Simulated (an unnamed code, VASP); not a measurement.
## B: VASP beside the unnamed code

```xyz
7
Lattice="2.3943 0.0000 0.0000 -1.1972 2.0736 0.0000 0.0000 0.0000 9.1511" Properties=species:S:1:pos:R:3 pbc="T T T"
B     0.0000    0.0000    0.0000
B     0.0000    1.3824    1.3380
B     0.0000    0.0000    2.6251
B     1.1972    0.6912    3.9518
B     0.0000    1.3824    5.1993
B     0.0000    0.0000    6.5261
B     1.1972    0.6912    7.8131
```

Alike in both runs: task relaxation of cell and atoms; functional PBE; k mesh 12 × 12 × 2; occupations gaussian, width 0.1 eV; no spin polarisation.

|  | VASP | unnamed code |
| --- | --- | --- |
| version | VASP 6.6.1 | unnamed code |
| potentials or method | VASP PAW PBE potentials, release 64 (B), cutoff 600 eV | scalar-relativistic, plane waves, PAW |
| valence electrons in the cell | 21 | 21 |

```csv
,VASP,unnamed code,unnamed code less VASP
"gap on the k mesh at the Fermi level, each at its own relaxed structure (eV)",none,none,-
relaxed volume (Å³/atom),6.50,6.49,-0.004
relaxed length of the cell vector where the two differ most in proportion (Å),9.169,9.176,+0.0071
```

A gap of «none» marks a metal or a gap that the smearing closes.

Noted on VASP's run: too few bands were computed for a metal, which may touch its energy and stress.

Time and hardware:

- unnamed code: 2.9 s of wall time on 1 thread of an Intel Xeon 6975P-C (Granite Rapids), started by `dft run input.yaml --threads 1 --pin off --max-ram 2560MiB --backend cpu --events-out ev --progress --plain --runs-dir out`.

Each time is that of a single run on a shared host, so it is rough. The unnamed code's time covers its whole relaxation, of 3 steps. The unnamed code was a development build. These times show the scale of the cost.

Checking the settings:

The output of the VASP run above holds a warning:

```
Your highest band is occupied at some k-points! Unless you are
performing a calculation for an insulator or semiconductor, without
unoccupied bands, you have included TOO FEW BANDS!! Please increase
the parameter NBANDS in file INCAR to ensure that the highest band
is unoccupied at all k-points. It is always recommended to include
a few unoccupied bands to accelerate the convergence of
molecular-dynamics runs (even for insulators or semiconductors),
since the presence of unoccupied bands improves wavefunction
prediction and helps to suppress 'band-crossings'.
```

With 14 bands the highest one wasn't always empty. A run without an empty band can't tell whether further states should be occupied, and if they should, its results are off.

The run was repeated with this line in the INCAR, and nothing else changed:

```
NBANDS = 20
```

The warning no longer appears.

|  | first run | second run |
| --- | --- | --- |
| relaxed volume per atom (Å³) | 6.50 | 6.50 |
| relaxed length of the third cell vector (Å) | 9.169 | 9.178 |

Here the values hardly move, which could only be known by checking.

Both runs used VASP 6.6.1, the later one in a build with local bug fixes.
